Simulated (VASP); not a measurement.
A run of VASP 6.6.1:

File POSCAR:

```
ZrO2
1.0
    0.0000000000      2.5356849173      2.5356849173
    2.5356849173      0.0000000000      2.5356849173
    2.5356849173      2.5356849173      0.0000000000
Zr O
1 2
Direct
    0.0000000000      0.0000000000      0.0000000000
    0.2500000000      0.2500000000      0.2500000000
    0.7500000000      0.7500000000      0.7500000000
```

The input INCAR.step1:

```
  PREC = Accurate
  ENCUT = 500
  EDIFF = 1E-8
  ISMEAR = 0
  SIGMA = 0.01
  LREAL = F
  LASPH = T
  NELM = 100
  ALGO = Normal
  LWAVE = T
  LCHARG = F
  GGA = PE
```

File INCAR.step2:

```
  PREC = Accurate
  ENCUT = 500
  EDIFF = 1E-8
  ISMEAR = 0
  SIGMA = 0.01
  LREAL = F
  LASPH = T
  NELM = 1
  ALGO = Exact
  LWAVE = T
  LCHARG = F
  GGA = PE
  NBANDS = 164
  LOPTICS = T
  ISTART = 1
```

Contents of INCAR.step3:

```
  PREC = Accurate
  ENCUT = 500
  EDIFF = 1E-8
  ISMEAR = 0
  SIGMA = 0.01
  LREAL = F
  LASPH = T
  ALGO = EVGW0
  LWAVE = F
  LCHARG = F
  GGA = PE
  NELMGW = 1
  NBANDS = 164
  ENCUTGW = 113.3
  NOMEGA = 48
  PRECFOCK = Fast
  ISTART = 1
  NBANDSGW = 20
```

Contents of KPOINTS:

```
regular mesh
0
Gamma
  4 4 4
```

Potentials or basis: VASP PAW PBE potentials, release 64 (Zr_sv_GW, O_GW).

Run with:

```sh
$ cat potpaw_PBE.64/Zr_sv_GW/POTCAR potpaw_PBE.64/O_GW/POTCAR > POTCAR
$ cp INCAR.step1 INCAR
$ mpirun -np 1 vasp_std > vasp.out
$ cp INCAR.step2 INCAR
$ mpirun -np 1 vasp_std > vasp.out
$ cp INCAR.step3 INCAR
$ mpirun -np 1 vasp_std > vasp.out
```

Hardware: 1 thread of Intel Xeon 8259CL, with other jobs on the host.

**Question.** Estimate the wall time of this run.

**Answer.** Wall time 7.3 min on 1 thread of Intel Xeon 8259CL, with other jobs on the host, peak memory 0.34 GiB. Counts: k points 8.

Refining the calculation:

There is a fault in the input of the VASP run above. The frequency grid, with NOMEGA = 48 and OMEGAMAX left to VASP, is too coarse. By default VASP stretches the grid to reach the deepest valence level, and Zr_sv_GW holds deep semicore states, so few points are left for the transitions near the gap.

The run was repeated with these lines in the INCAR, and nothing else changed:

```
NOMEGA = 96
OMEGAMAX = 30
```

A third run, with NOMEGA = 192, tests whether that is enough.

|  | first run | second run | third run |
| --- | --- | --- | --- |
| quasiparticle gap (eV) | 4.72 | 4.66 | 4.65 |
| least direct quasiparticle gap (eV) | 5.13 | 5.07 | 5.06 |

The coarse grid made the gap 0.06 eV wider than the second run's. Refining further moves it by only 0.01 eV, so about 4.65 eV is the value to keep from these settings. The k mesh, the bands and the response cutoff are unchanged, so this says nothing about their convergence.

All runs used VASP 6.6.1, the later ones in a build with local bug fixes that don't change this comparison. The second took 141 s on one core of an Intel Xeon 6975P-C, on a shared host.
